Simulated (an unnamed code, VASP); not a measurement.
# Cross-check of CuNi (Cu-Ni stack, (111) layers) between VASP and the unnamed code

One calculation is typed for both programs; each brings its own data sets. How far apart do they land? Of the first pair: The structure shown is the end of the unnamed-code relaxation below.

Main program and level: unnamed code; plane waves, with VASP 6.6.1 beside it; PBEsol.

### 1. Set-up

The cell holds 2 atoms: 1 Cu and 1 Ni. Cell: a = 2.405 Å, b = 2.405 Å, c = 27.865 Å, α = 90.0°, β = 90.0°, γ = 120.0°. It derives from CuNi. Vacuum lies along c.

Structure file:

```cif
data_structure
_symmetry_space_group_name_H-M 'P 1'
_symmetry_Int_Tables_number 1
_cell_length_a 2.4050
_cell_length_b 2.4050
_cell_length_c 27.8645
_cell_angle_alpha 90.000
_cell_angle_beta 90.000
_cell_angle_gamma 120.000
_cell_volume 139.58
loop_
_atom_site_label
_atom_site_type_symbol
_atom_site_fract_x
_atom_site_fract_y
_atom_site_fract_z
_atom_site_occupancy
Cu1 Cu 0.00000 0.00000 0.19745 1
Ni2 Ni 0.33333 0.66667 0.27025 1
```

### 2. The unnamed code: relaxation, PBEsol

The unnamed code runs on its default PAW (the set named soft_2) files.

This run makes the geometry at which the two programs are then compared.

File input.yaml:

```yaml
crystal:
  lattice:
    - [2.4056207863, 0.0, 0.0]
    - [-1.2028103932, 2.0833287128, 0.0]
    - [0.0, 0.0, 27.8645450283]
  atoms:
    - { symbol: Cu, position: [0.0, 0.0, 0.1974674283] }
    - { symbol: Ni, position: [0.3333333333, 0.6666666667, 0.2702333717] }
  periodic: [true, true, false]
kpoints:
  mp_grid: { grid: [15, 15, 1] }
hamiltonian:
  xc: pbesol
scf:
  occupations: { method: methfessel_paxton, width: 0.2 }
output:
  forces: true
  stress: true
  eigenvalues: true
  write_density: true
  write_potential: true
  elf: true
  volumetric_format: npy
relax:
  adjacent_minimum: "off"
  f_tol: 0.001
  max_steps: 60
  cell: { stress_2d_tol: 0.002 }
```

Started as:

```
$ dft run input.yaml --threads 4 --pin off --max-ram 16384MiB --backend cpu --events-out ev --progress --plain --runs-dir out
```

Some long numbers in the logs are rounded to 6 decimals here.

The program printed:

```text
Engine: dft, aarch64-unknown-linux-gnu
Pseudopotentials: kind: paw
Pseudopotential: Cu, paw, valence charge 19, recommended cutoff 420 eV (normal), Cu.paw
Pseudopotential: Ni, paw, valence charge 18, recommended cutoff 420 eV (normal), Ni.paw
Functional definition: PBEsol
  exchange = pbesol_x
  correlation = pbesol_c
Crystal: 2 atoms, lattice volume = 139.649 Å³
Basis set: ecut = 420 eV, 2643 PW (Γ), exchange–correlation on 36×36×384 points (8 copies of the dense FFT grid, shifted against one another)
Bands: 23, of which v1, the nominal top of the filled ones, is band 19 counted from 1 (18 counted from 0)
Symmetry: 6 space group operations
Space group: P3m1 (ITA 156), of the structure as read, at distance tolerance 5.2e-5 Å
k-points: 27 of 225 (time reversal used)
Non-local potential: Cu, projectors of the file, l = 0: 3, l = 1: 2, l = 2: 3, l = 3: 1
Non-local potential: Ni, projectors of the file, l = 0: 3, l = 1: 2, l = 2: 3, l = 3: 1
PAW form: soft (Blöchl's): semilocal exchange-correlation on the pseudo side does not see the compensation charge
PAW frozen core: Cu, regenerated for the run's functional, and the local potential with it (the file was generated under x = pbe(κ = 0.804, μ = 0.219515), c = pbe(β = 0.066725))
PAW frozen core: Ni, regenerated for the run's functional, and the local potential with it (the file was generated under x = pbe(κ = 0.804, μ = 0.219515), c = pbe(β = 0.066725))
PAW one-centre angular grid: Cu, 590 points (default); XC on 64 Gauss nodes
PAW one-centre angular grid: Ni, 590 points (default); XC on 64 Gauss nodes
Initial density: superposition of atomic densities (neutral atoms: chi_scale 0, normalization atom), corrected by the library's trained network
Initial wavefunctions: pseudopotential atomic-orbital guess
Functional: x = pbesol(κ = 0.804, μ = 0.123457), c = pbesol(β = 0.046)
SCF iter   1: F=—  HF=-12392.441162 eV  |F-HF|=—  |Δ(HF+E_count)|=         —  Δρ=9.58e-3  dr2=7.15e-2  ethr=1.77e-3  ⟨swp⟩=10.7  Hψ=4263  notcnv=0
preconditioner: auto → LDOS  [metal: Δε(μ)=0.077 eV  Ē_g=7.764 eV  σ=0.200 eV  W_gap=0.32  n_scr=18 (ndim 8)  ℏωp=14.4 eV  f_vac=0.792  D(μ)=1.94/eV (n_scr^D=14)  β→1.0]
SCF iter   2: F=—  HF=-12392.503624 eV  |F-HF|=—  |Δ(HF+E_count)|=   6.25e-2  S|Δr|=    0.00e0  Δρ=2.23e-2  dr2=3.77e-1  ethr=1.93e-4  ⟨swp⟩=3.0  Hψ=1747  notcnv=0  defer=7  recentre
SCF iter   3: F=—  HF=-12392.431716 eV  |F-HF|=—  |Δ(HF+E_count)|=   7.19e-2  S|Δr|=    0.00e0  Δρ=3.35e-3  dr2=9.93e-3  ethr=1.93e-4  ⟨swp⟩=2.6  Hψ=1377  notcnv=0  defer=7
SCF iter   4: F=—  HF=-12392.430053 eV  |F-HF|=—  |Δ(HF+E_count)|=   1.66e-3  S|Δr|=    0.00e0  Δρ=5.90e-4  dr2=3.39e-4  ethr=2.68e-5  ⟨swp⟩=3.1  Hψ=1419  notcnv=0  defer=7
SCF iter   5: F=—  HF=-12392.430260 eV  |F-HF|=—  |Δ(HF+E_count)|=   2.07e-4  S|Δr|=    0.00e0  Δρ=4.27e-4  dr2=1.91e-4  ethr=9.18e-7  ⟨swp⟩=3.4  Hψ=1389  notcnv=0  defer=7
SCF iter   6: F=—  HF=-12392.430288 eV  |F-HF|=—  |Δ(HF+E_count)|=   2.85e-5  S|Δr|=    0.00e0  Δρ=1.94e-4  dr2=3.88e-5  ethr=5.17e-7  ⟨swp⟩=1.7  Hψ=715  notcnv=0  defer=7
SCF iter   7: F=—  HF=-12392.430328 eV  |F-HF|=—  |Δ(HF+E_count)|=   3.99e-5  S|Δr|=    0.00e0  Δρ=1.11e-5  dr2=6.91e-7  ethr=1.05e-7  ⟨swp⟩=3.0  Hψ=1097  notcnv=0  defer=4
SCF iter   8: F=—  HF=-12392.430330 eV  |F-HF|=—  |Δ(HF+E_count)|=   2.10e-6  S|Δr|=    0.00e0  Δρ=8.62e-6  dr2=1.89e-7  ethr=1.87e-9  ⟨swp⟩=3.1  Hψ=1348  notcnv=0  defer=4
SCF iter   9: F=—  HF=-12392.430331 eV  |F-HF|=—  |Δ(HF+E_count)|=   6.53e-7  S|Δr|=    0.00e0  Δρ=3.04e-5  dr2=8.86e-7  ethr=2.70e-10  ⟨swp⟩=24.0  Hψ=7344  notcnv=0  recentre
iter 10 did not close the SCF: its close was put off until two iterations running show no level that it waits for move by more than its bar (scf_convergence_deferred on its scf_iter line)
SCF iter  10: F=-12392.430331 eV  HF=-12392.430331 eV  |F-HF|=1.24e-7  |Δ(HF+E_count)|=   1.77e-7  S|Δr|=    0.00e0  Δρ=3.18e-6  dr2=1.02e-8  ethr=2.70e-10  ⟨swp⟩=13.9  Hψ=6284  notcnv=0
SCF iter  11: F=-12392.430331 eV  HF=-12392.430331 eV  |F-HF|=6.55e-9  |Δ(HF+E_count)|=   1.26e-7  S|Δr|=    0.00e0  Δρ=8.59e-7  dr2=1.56e-9  ethr=2.77e-11  ⟨swp⟩=12.8  Hψ=5670  notcnv=0
SCF 1 converged in 11 iterations: F = -12392.430331 eV  dr2 = 1.56e-9
  greatest PAW one-centre occupation: 1.001 electrons in one spin orbital (limit 2), on the Ni atom at site 1 (counted from 0), in its partial waves of l = 1
relax step   1: F+E_penalty+E_count = -12392.43033089 eV  Δ(F+E_penalty+E_count) = +0.000e0 eV  max|allowed force component| = 2.684e-3 eV/Å  Δτ_max = 0.0000 Å  P = -0.049 N/m  Ω = 139.649 Å³  fix = [c, alpha, beta]  reactions: c +0.000 N/m  (11 SCF iters, dr2 threshold 1.00e-7 eV, accepted)
[...]
relax step   2: F+E_penalty+E_count = -12392.43033618 eV  Δ(F+E_penalty+E_count) = -5.289e-6 eV  max|allowed force component| = 1.936e-3 eV/Å  Δτ_max = 0.0001 Å  P = -0.032 N/m  Ω = 139.624 Å³  energy of the carried Pulay correction = +2.424e-6 eV  fix = [c, alpha, beta]  reactions: c -0.000 N/m  (5 SCF iters, dr2 threshold 4.22e-9 eV, accepted)
[...]
relax step   3: F+E_penalty+E_count = -12392.43034299 eV  Δ(F+E_penalty+E_count) = -6.803e-6 eV  max|allowed force component| = 3.860e-5 eV/Å  Δτ_max = 0.0003 Å  P = -0.001 N/m  Ω = 139.577 Å³  energy of the carried Pulay correction = +6.970e-6 eV  fix = [c, alpha, beta]  reactions: c -0.000 N/m  (7 SCF iters, dr2 threshold 1.76e-9 eV, accepted)
[...]
relax step   4: F+E_penalty+E_count = -12392.43033592 eV  Δ(F+E_penalty+E_count) = +7.061e-6 eV  max|allowed force component| = 3.632e-5 eV/Å  Δτ_max = 0.0000 Å  P = -0.000 N/m  Ω = 139.577 Å³  fix = [c, alpha, beta]  reactions: c -0.000 N/m  stress off target by 4.08e-4 N/m on what of the cell is left free  SCF on the basis re-selected at this cell (its energy is not comparable with the rows above)  (11 SCF iters)
basis re-selected at this cell: Δ(F+E_penalty+E_count) = +7.061e-6 eV, ΔP = +0.000 N/m vs the last step (what re-selecting the basis moved, of the pressure what is left beyond the Pulay correction that the steps carried, after the strain that the cell walked since its last selection, with what the two solves' SCF thresholds leave and, on support functions, any second-order correction that the steps lacked; it is no m [...]
SCF converged after 11 iterations
Stability not checked: this state was not tested for a lower state beside it, because cold or Methfessel-Paxton smearing, or corrected tetrahedra, fill the levels in a way that the test cannot read (fill_not_monotonic; see scf.lower_state_search)
Free energy (F): -12392.430336 eV
Harris-Foulkes:  -12392.430336 eV  (|F-HF|=1.15e-10)
Internal energy: -12392.446019 eV  (E = F + TS)
E sigma→0 (E₀):  -12392.434257 eV
Entropy (-TS):   0.015683 eV (7.842 meV/atom)
Fermi energy:    -5.245288 eV
--- Per-component energies (eV) ---
  E_band       = -1464.850208
  E_kinetic    = 584.131851
  E_local      = -149230.130847  (includes V_loc(G=0)·N_el)
  E_nonlocal   = 1031.450752
  E_hartree    = 73675.338248
  E_xc         = -172.401654
  E_vxc        = -223.225464  (∫ρ·V_xc dr)
  E_paw        = -3223.904048  (= ΣΔE_a)
  E_vpaw       = -977.753852  (= ΣTr[D̂ρ^β])
  E_aug_tail   = 0.000864  (compensation charges beyond the density's cutoff)
  E_ewald      = 64942.665324
  E_core_change = 0.403491  (= ΣΔE_core)
  E_smearing   = 0.015683  (= −TS)
  E_closure    = 0.000000  (closes the sum)
  Σ components = -12392.430336   (vs F -12392.430336, Δ=0.00e0)
--- Forces (eV/Å), atoms counted from 1 ---
  atom   1  Cu     0.00000000     0.00000000     0.00003632
  atom   2  Ni     0.00000000    -0.00000000    -0.00003632
  max |Σ_I F_I| component: 2.67e-9 eV/Å
--- 2D stress c σ (N/m, compression-positive) ---
       -0.000408      -0.000000       0.000000
        0.000000      -0.000408      -0.000000
        0.000000      -0.000000      -0.000000
  P = ½ c Tr σ = -0.0004 N/m
--- Band table (eV; the first three rows and the last of 27) ---
  k-point 0: bands = [... 15 lower, -6.6704, -6.6033, -6.6033, -5.2761, -5.2761, -5.0480, -0.4448, 0.0029]
  k-point 1: bands = [... 15 lower, -6.7985, -6.5742, -6.3832, -5.6612, -5.2876, -4.4442, -0.2991, 0.1589]
  k-point 2: bands = [... 15 lower, -6.9436, -6.4445, -6.2962, -5.7338, -5.3202, -3.5578, 0.1365, 0.6261]
  k-point 26: bands = [... 15 lower, -6.3166, -6.2407, -5.4992, 0.5347, 0.6706, 1.1693, 3.6717, 4.2502]
--- Relaxed structure (3 steps of the walk, 3 accepted, 1 SCFs on fresh bases) ---
  F+E_penalty+E_count = -12392.43033592 eV   max|allowed force component| = 3.632e-5 eV/Å   (the final SCF, on the basis selected at the relaxed cell)
  cell:  # Å, volume = 139.5766 Å³
    - [2.404999, 2.886007555843428e-11, 0]
    - [-1.202500, 2.082791, 0]
    - [0, 0, 27.8645450283]
  atoms:
    - { symbol: Cu, position: [0, -3.7007434155248937e-17, 0.197453] }
    - { symbol: Ni, position: [0.333333, 0.666667, 0.270248] }
```

The job ended after 16 s (4 threads of Arm Neoverse V1, shared host; peak memory 0.49 GiB).

### 3. VASP: single point, PBEsol, relaxed cell, pair 1

The same cell, functional, mesh and smearing now go to VASP, with its own data sets.

Lines of VASP's logs that name or quote its potential files are left out.

File INCAR:

```
SYSTEM = CuNi
PREC = Accurate
ENCUT = 520
EDIFF = 1E-06
NELM = 120
ISMEAR = 1
SIGMA = 0.2
LREAL = .FALSE.
ALGO = Normal
GGA = PS
NBANDS = 16
LASPH = .TRUE.
LORBIT = 11
LWAVE = .FALSE.
LCHARG = .FALSE.
ISIF = 2
LDIPOL = .TRUE.
IDIPOL = 3
DIPOL = 0.5 0.5 0.234
LVHAR = .TRUE.
GGA_COMPAT = .FALSE.
NELMDL = -8
KPAR = 2
```

File POSCAR:

```
CuNi
1.0
    2.4049993787      0.0000000000      0.0000000000
   -1.2024996894      2.0827905580      0.0000000000
    0.0000000000      0.0000000000     27.8645450283
Cu Ni
1 1
Direct
    0.0000000000      0.0000000000      0.1974527196
    0.3333333333      0.6666666667      0.2702480804
```

File KPOINTS:

```
Automatic mesh
0
Gamma
15 15 1
0 0 0
```

The projector-augmented-wave data sets are Cu and Ni (PBE family, release 64).

Started as:

```
$ mpirun -np 2 vasp_std
```

The program printed:

```text
[banner, memory and clock lines left out]
running    2 mpi-ranks, on    1 nodes
 distrk:  each k-point on    1 cores,    2 groups
 distr:  one band on    1 cores,    1 groups

 POSCAR found type information on POSCAR CuNi
 POSCAR found :  2 types and       2 ions
|                                                                             |
|               ----> ADVICE to this user running VASP <----                  |
|                                                                             |
|     You enforced a specific xc type in the INCAR file but a different       |
|     [... a line on the potential file left out ...]
|     I HOPE YOU KNOW WHAT YOU ARE DOING!                                     |
|                                                                             |

 LDA part: xc-table for (Slater+PW92), standard interpolation
 POSCAR, INCAR and KPOINTS ok, starting setup
 FFT: planning ... GRIDC
 FFT: planning ... GRID_SOFT
 FFT: planning ... GRID
 WAVECAR not read
 entering main loop
       N       E                     dE             d eps       ncg     rms          rms(c)
DAV:   1     0.130368553252E+03    0.13037E+03   -0.82107E+03   864   0.114E+03
DAV:   2    -0.610490087364E+01   -0.13647E+03   -0.13004E+03   880   0.259E+02
DAV:   3    -0.110157843196E+02   -0.49109E+01   -0.48465E+01  1096   0.679E+01
DAV:   4    -0.111211095003E+02   -0.10533E+00   -0.10490E+00  1160   0.113E+01
DAV:   5    -0.111238663846E+02   -0.27569E-02   -0.27567E-02  1368   0.136E+00
DAV:   6    -0.111239327951E+02   -0.66411E-04   -0.66410E-04  1240   0.167E-01
DAV:   7    -0.111239338115E+02   -0.10164E-05   -0.10160E-05  1336   0.224E-02
DAV:   8    -0.111239338354E+02   -0.23949E-07   -0.24081E-07   880   0.309E-03    0.126E+01
DAV:   9    -0.102762629237E+02    0.84767E+00   -0.24874E+01  1072   0.164E+02    0.663E+00
DAV:  10    -0.933194354015E+01    0.94432E+00   -0.60129E+00  1096   0.792E+01    0.500E+00
DAV:  11    -0.922992860700E+01    0.10201E+00   -0.33434E+00  1216   0.549E+01    0.261E+00
DAV:  12    -0.919948762080E+01    0.30441E-01   -0.95899E-01  1296   0.323E+01    0.197E+00
DAV:  13    -0.914860660180E+01    0.50881E-01   -0.44632E-01  1176   0.238E+01    0.309E-01
DAV:  14    -0.914861572111E+01   -0.91193E-05   -0.25286E-02  1120   0.208E+00    0.149E-01
[...]
DAV:  20    -0.914813726741E+01   -0.11672E-03   -0.17111E-05  1088   0.427E-02    0.728E-03
DAV:  21    -0.914816583879E+01   -0.28571E-04   -0.40423E-06  1000   0.481E-02    0.329E-03
DAV:  22    -0.914820349152E+01   -0.37653E-04   -0.40907E-06   960   0.355E-02    0.180E-03
DAV:  23    -0.914822030288E+01   -0.16811E-04   -0.12081E-06   864   0.216E-02    0.912E-04
DAV:  24    -0.914823911067E+01   -0.18808E-04   -0.11439E-06   880   0.940E-03    0.574E-04
DAV:  25    -0.914824463981E+01   -0.55291E-05   -0.25680E-07   952   0.421E-03    0.382E-04
DAV:  26    -0.914824823171E+01   -0.35919E-05   -0.20973E-07   952   0.701E-03    0.505E-04
DAV:  27    -0.914824896749E+01   -0.73578E-06   -0.47953E-08   944   0.716E-03
   1 F= -.91482490E+01 E0= -.91534135E+01  d E =0.154935E-01
```

From OUTCAR (step 3):

```text
ion  position               nearest neighbor table
   1  0.000  0.000  0.197-   2 2.46   2 2.46   2 2.46
   2  0.333  0.667  0.270-   1 2.46   1 2.46   1 2.46

  LATTYP: Found a hexagonal cell.
 ALAT       =     2.4049993787
 C/A-ratio  =    11.5860924020

 Subroutine GETGRP returns: Found  6 space group operations
 (whereof  6 operations were pure point group operations)

The static configuration has the point symmetry C_3v.

 Found     27 irreducible k-points:

   k-points           NKPTS =     27   k-points in BZ     NKDIM =     27   number of bands    NBANDS=     16

   dimension x,y,z NGX =    18 NGY =   18 NGZ =  210
   dimension x,y,z NGXF=    36 NGYF=   36 NGZF=  420

   ENCUT  =  520.0 eV  38.22 Ry    6.18 a.u.   4.47  4.47 51.81*2*pi/ulx,y,z

   NELECT =      21.0000    total number of electrons

 k-points in reciprocal lattice and weights: Automatic mesh
   0.00000000  0.00000000  0.00000000       0.004
   0.06666667 -0.00000000  0.00000000       0.027
   0.13333333 -0.00000000  0.00000000       0.027
   0.20000000  0.00000000  0.00000000       0.027
   0.26666667 -0.00000000  0.00000000       0.027
   0.33333333  0.00000000  0.00000000       0.027
   0.40000000 -0.00000000  0.00000000       0.027
   0.46666667  0.00000000  0.00000000       0.027
   0.06666667  0.06666667  0.00000000       0.027
[...]
0.33333333  0.26666667  0.00000000       0.053
   0.33333333  0.33333333  0.00000000       0.009

 dipolmoment           0.000000      0.000000      0.007642 electrons x Angstroem

 average (electrostatic) potential at core
       1 -73.7267       2 -93.6375

 E-fermi :  -3.0461

 k-point     1 :       0.0000    0.0000    0.0000
  band No.  band energies     occupation
    ...
      8      -4.4536      2.00000
      9      -4.4165      2.00000
     10      -4.4165      2.00000
     11      -3.0784      1.26960
     12      -3.0784      1.26959
     13      -2.8148     -0.06933
     14       1.7349      0.00000
     15       2.1001      0.00000
     16       2.3966      0.00000

 k-point     2 :       0.0667   -0.0000    0.0000
  band No.  band energies     occupation
    ...
      8      -4.5941      2.00000
      9      -4.3842      2.00000
     10      -4.1800      2.00000
     11      -3.4519      2.01454
     12      -3.0899      1.36150
     13      -2.2266     -0.00000
     14       1.8814      0.00000
     15       2.2533      0.00000
     16       2.5547      0.00000

 k-point     3 :       0.1333   -0.0000    0.0000
  band No.  band energies     occupation
    ...
      8      -4.7384      2.00000
      9      -4.2482      2.00000
     10      -4.0826      2.00000
     11      -3.5319      2.00316
     12      -3.1226      1.59822
     13      -1.3439     -0.00000
     14       2.3191      0.00000
     15       2.7131      0.00000
     16       3.0277      0.00000

  Total        0.0841770      0.0841770      0.0087822     -0.0000000      0.0000000     -0.0000000
  in kB        0.9662542      0.9662542      0.1008090     -0.0000000      0.0000000     -0.0000000
  external PRESSURE =       0.6777724 kB  Pullay stress =       0.0000000 kB

  energy-cutoff  :      520.00
  volume of cell :      139.58
      direct lattice vectors                 reciprocal lattice vectors
     2.404999379  0.000000000  0.000000000     0.415800523  0.240062544  0.000000000
    -1.202499689  2.082790558  0.000000000     0.000000000  0.480125088  0.000000000
     0.000000000  0.000000000 27.864545028     0.000000000  0.000000000  0.035887900

 POSITION                                       TOTAL-FORCE (eV/Angst)
 -----------------------------------------------------------------------------------
      0.00000      0.00000      5.50193         0.000000     -0.000000     -0.010487
     -0.00000      1.38853      7.53034        -0.000000      0.000000      0.010487
 -----------------------------------------------------------------------------------
    total drift:                                0.000000      0.000000      0.000052

  FREE ENERGIE OF THE ION-ELECTRON SYSTEM (eV)
  ---------------------------------------------------
  free  energy   TOTEN  =        -9.1482489675 eV

  energy  without entropy=       -9.1637424613  energy(sigma->0) =       -9.15341347

 vacuum level on the upper side and lower side of the slab         2.319         2.043

 total charge
# of ion       s       p       d       tot
------------------------------------------
    1        0.491   0.395   9.196  10.082
    2        0.512   0.425   8.368   9.304
--------------------------------------------------
tot          1.003   0.819  17.564  19.387

[... 3 further parts left out ...]
```

This run has no spin polarisation, so a moment on Ni, if there is one, isn't seen. Its electron count is odd, so without a moment it is a metal by construction.

### 4. Differences

Known differences besides the potentials themselves: the unnamed code cuts the interaction across the vacuum, VASP repeats the sheet with a dipole correction (LDIPOL); the data sets hold 37 valence electrons in the unnamed code (on its default PAW (the set named soft_2) files) and 21 in VASP; the cutoff is 420 eV in the unnamed code and 520 eV in VASP; the unnamed code makes its cores anew for this functional, VASP keeps those of its PBE data sets. Total energies have different zeros and are not compared.

The largest component of a force difference here is 11 meV/Å. Where the cell holds vacuum, a pressure given here is an average over it and none of the material.

### 5. The unnamed code: relaxation, PBEsol

The two programs are compared at the cell with which this relaxation starts, whose forces are those of its first step.

The structure compared here is the start of the unnamed-code relaxation; VASP solves that cell, so the two are compared at the walk's first step.

File input.yaml:

```yaml
crystal:
  lattice:
    - [2.48902, 0.0, 0.0]
    - [-1.24451, 2.15555, 0.0]
    - [0.0, 0.0, 13.03227]
  atoms:
    - { symbol: Cu, position: [0.0, 0.0, 0.42202922] }
    - { symbol: Ni, position: [0.33333333, 0.66666667, 0.57797078], spin: 0.15 }
  periodic: [true, true, false]
kpoints:
  mp_grid: { grid: [15, 15, 1] }
hamiltonian:
  xc: pbesol
scf:
  occupations: { method: gaussian, width: 0.1 }
output:
  forces: true
  stress: true
  eigenvalues: true
  populations: true
  write_density: true
  write_potential: true
  elf: true
  volumetric_format: npy
magnetization:
  spin_polarized: true
relax:
  adjacent_minimum: "off"
  f_tol: 0.005
  max_steps: 80
  cell: { stress_2d_tol: 0.02 }
```

Started as:

```
$ dft run input.yaml --threads 4 --pin off --max-ram 16384MiB --backend cpu --events-out ev --progress --plain --runs-dir out
```

The program printed:

```text
[...]
- [2.405621, -3.086293680097033e-18, 0]
    - [-1.202810, 2.083329, 0]
    - [0, 0, 27.864545]
  atoms:
    - { symbol: Cu, position: [-1.846890581228461e-17, 1.8503717008154228e-17, 0.197467] }
    - { symbol: Ni, position: [0.333333, 0.666667, 0.270233] }
--- Löwdin populations: 2 sites ---
  site symbol       q [e]    m [muB]
     0     Cu     18.7827     0.0000
     1     Ni     17.8522    -0.0000
  spilling = 0.009867 (of n_electrons = 37.000000)
[key lines of the parts left out:]
SCF converged after 21 iterations
Magnetization: -0.0000 μB (18.5000 up, 18.5000 down)
Free energy (F): -12392.439931 eV
Fermi energy:    -5.242852 eV
P = ½ c Tr σ = 0.0184 N/m
```

Elapsed: 66 s, on 4 threads of Arm Neoverse V1, shared host; peak memory 0.57 GiB.

(Part 1 of 2 ends here.)

[Lines on the potential files, build, host, timing and source positions are cut from VASP's logs without a mark.]

[Logs are printed without paths, hosts, clocks, repeated set-up lines and the standing remarks that a program may print on its own settings, such as how far it seeks lower states.]

[Hosts, paths, dates, database ids (printed as entryN), source tags and the programs' standing remarks are cut or masked in the printed files.]
